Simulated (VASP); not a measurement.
Runs of VASP 6.6.1 on ZrWS3. The rows' cells differ; the cell of one of them follows. The structure is cubic, space group Pm-3m (No. 221). The conventional cell has a = 4.649 Å, b = 4.649 Å, c = 4.649 Å, α = 90.00°, β = 90.00°, γ = 90.00°. Zr (site symmetry m-3m) has 12 S at 3.29 Å as nearest neighbours. Around W (site symmetry m-3m) lie 6 S at 2.32 Å. S (site symmetry 4/mmm) is surrounded by 2 W at 2.32 Å. The cell was built by a generator and needn't be a form met in nature.

```csv
task,spin,cell,k mesh,cutoff (eV),gap on the mesh (eV),pressure (GPa),moment (μB)
single point,"collinear, twin_end start","species swapped into the YbRh3C type (Pm-3m, No. 221)",4 × 4 × 4,520,none,0.0,0.95
single point,off,"species swapped into the YbRh3C type (Pm-3m, No. 221)",4 × 4 × 4,520,none,4.2,-
single point,"collinear, typed start","species swapped into the YbRh3C type (Pm-3m, No. 221)",8 × 8 × 8,520,none,(a),0.00
relaxation of cell and atoms,"collinear, twin_end start","relaxed from: species swapped into the YbRh3C type (Pm-3m, No. 221)",4 × 4 × 4,600,-,0.0,0.95
```

Alike in all rows: level PBE; potentials or basis VASP PAW PBE potentials, release 64 (Zr_sv, W_sv, S); smearing gaussian 0.1 eV.

Fill in the values left out.

(a) -1.1.

Caveats: the bands computed are all filled at some k points, so no gap is given (some runs).

A k mesh can miss the band edges, and the runs leave out spin-orbit coupling on W, Zr.

A gap of «none» marks a metal or a gap under the smearing width.

Wall times with 5 atoms in the input: PBE single point (3 runs), 19 s to 2.4 min each; PBE cell relaxation, 1.9 min. They ran on one MPI rank of AMD EPYC 9R45 (Zen 5) or Intel Xeon 6975P-C (Granite Rapids). Launch command: `mpirun -np 1 vasp_std > vasp.out`. Each time covers all that its run computed. The hosts were shared with other jobs.

A second look at the settings:

There is a warning in the output of one of the VASP runs behind these results (ZrWS3, PBE, 4×4×4 mesh):

```
Your highest band is occupied at some k-points! Unless you are
performing a calculation for an insulator or semiconductor, without
unoccupied bands, you have included TOO FEW BANDS!! Please increase
the parameter NBANDS in file INCAR to ensure that the highest band
is unoccupied at all k-points. It is always recommended to include
a few unoccupied bands to accelerate the convergence of
molecular-dynamics runs (even for insulators or semiconductors),
since the presence of unoccupied bands improves wavefunction
prediction and helps to suppress 'band-crossings'.
```

With 26 bands the highest one wasn't always empty. A run without an empty band can't tell whether further states should be occupied, and if they should, its results are off.

The run was repeated with this line in the INCAR, and nothing else changed:

```
NBANDS = 37
```

The warning no longer appears.

|  | first run | second run |
| --- | --- | --- |
| relaxed length of the first cell vector (Å) | 4.649 | 4.649 |
| size of the cell's net moment (μB) | 0.95 | 0.95 |

Here the values hardly move, which could only be known by checking.

Both runs used VASP 6.6.1, the later one in a build with local bug fixes. The second took 248 s on one core of an Intel Xeon Platinum 8375C, on a shared host.
